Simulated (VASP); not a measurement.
Set up this calculation in VASP 6.6.1, as the native input.

```
Task                   : dielectric tensor
Functional             : r2SCAN
Potentials or basis    : VASP PAW PBE potentials, release 64 (Cd, Te)
Cutoff                 : 520 eV
k mesh                 : 6 × 6 × 6
Occupations            : gaussian, width 0.01 eV
Spin                   : no spin polarisation
Dipole correction      : no
Further INCAR settings : ALGO = Normal; EDIFF = 1e-08
```

The structure of CdTe lies in POSCAR:

```
CdTe
1.0
    0.0000000000      3.2799551162      3.2799551162
    3.2799551162      0.0000000000      3.2799551162
    3.2799551162      3.2799551162      0.0000000000
Cd Te
1 1
Direct
    0.0000000000      0.0000000000      0.0000000000
    0.2500000000      0.2500000000      0.2500000000
```

The input as run:

INCAR

```
SYSTEM = CdTe
ALGO = Normal
EDIFF = 1E-8
ENCUT = 520
ISIF = 2
ISMEAR = 0
LASPH = .True.
LCALCEPS = .True.
LCHARG = .False.
LMIXTAU = .True.
LREAL = .False.
LWAVE = .False.
METAGGA = R2SCAN
NELM = 60
PREC = Accurate
SIGMA = 0.01
```

KPOINTS

```
k-points
0
Gamma
  6 6 6
  0 0 0
```

Potentials or basis: VASP PAW PBE potentials, release 64 (Cd, Te).

The run is started by

```bash
$ cat potpaw_PBE.64/Cd/POTCAR potpaw_PBE.64/Te/POTCAR > POTCAR
$ mpirun -np 1 vasp_std > vasp.out
```

It gave:

* Band gap on the k mesh: 1.15 eV
* Electronic dielectric tensor (diagonal): 7.31
* Born charges (mean of the diagonal): Cd +2.24; Te -2.24 e

Caveat: spin-orbit coupling is left out, which moves the levels of the heavy elements.

Run time: 26 min on 1 thread of Intel(R) Xeon(R) 6975P-C (Granite Rapids), on a shared host, peak memory 0.45 GiB.

Follow-up:

The output of the VASP run above holds a warning:

```
One or more components of EFIELD_PEAD are too large for comfort. In
all probability, you are too near to the onset of Zener tunneling.
Possible SOLUTIONS:
) Choose a smaller electric field.
) Use a less dense grid of k-points.
```

The finite field is too strong for this gap and k mesh. Near the onset of Zener tunnelling the polarised state is no longer stable, and the response needn't be linear. A weaker field also needs a tight EDIFF, as the signal shrinks with it.

The run was repeated with this line in the INCAR, and nothing else changed:

```
EFIELD_PEAD = 0.002 0.002 0.002
```

The warning no longer appears.

|  | first run | second run |
| --- | --- | --- |
| electronic dielectric constant, mean of the diagonal | 7.31 | 7.27 |
| largest Born charge in size, mean of the diagonal (e) | 2.24 | 2.25 |

Here the values hardly move, which could only be known by checking.

Both runs used VASP 6.6.1, the later one in a build with local bug fixes. The second took 16 min on one core of an Intel Xeon 6975P-C, on a shared host.
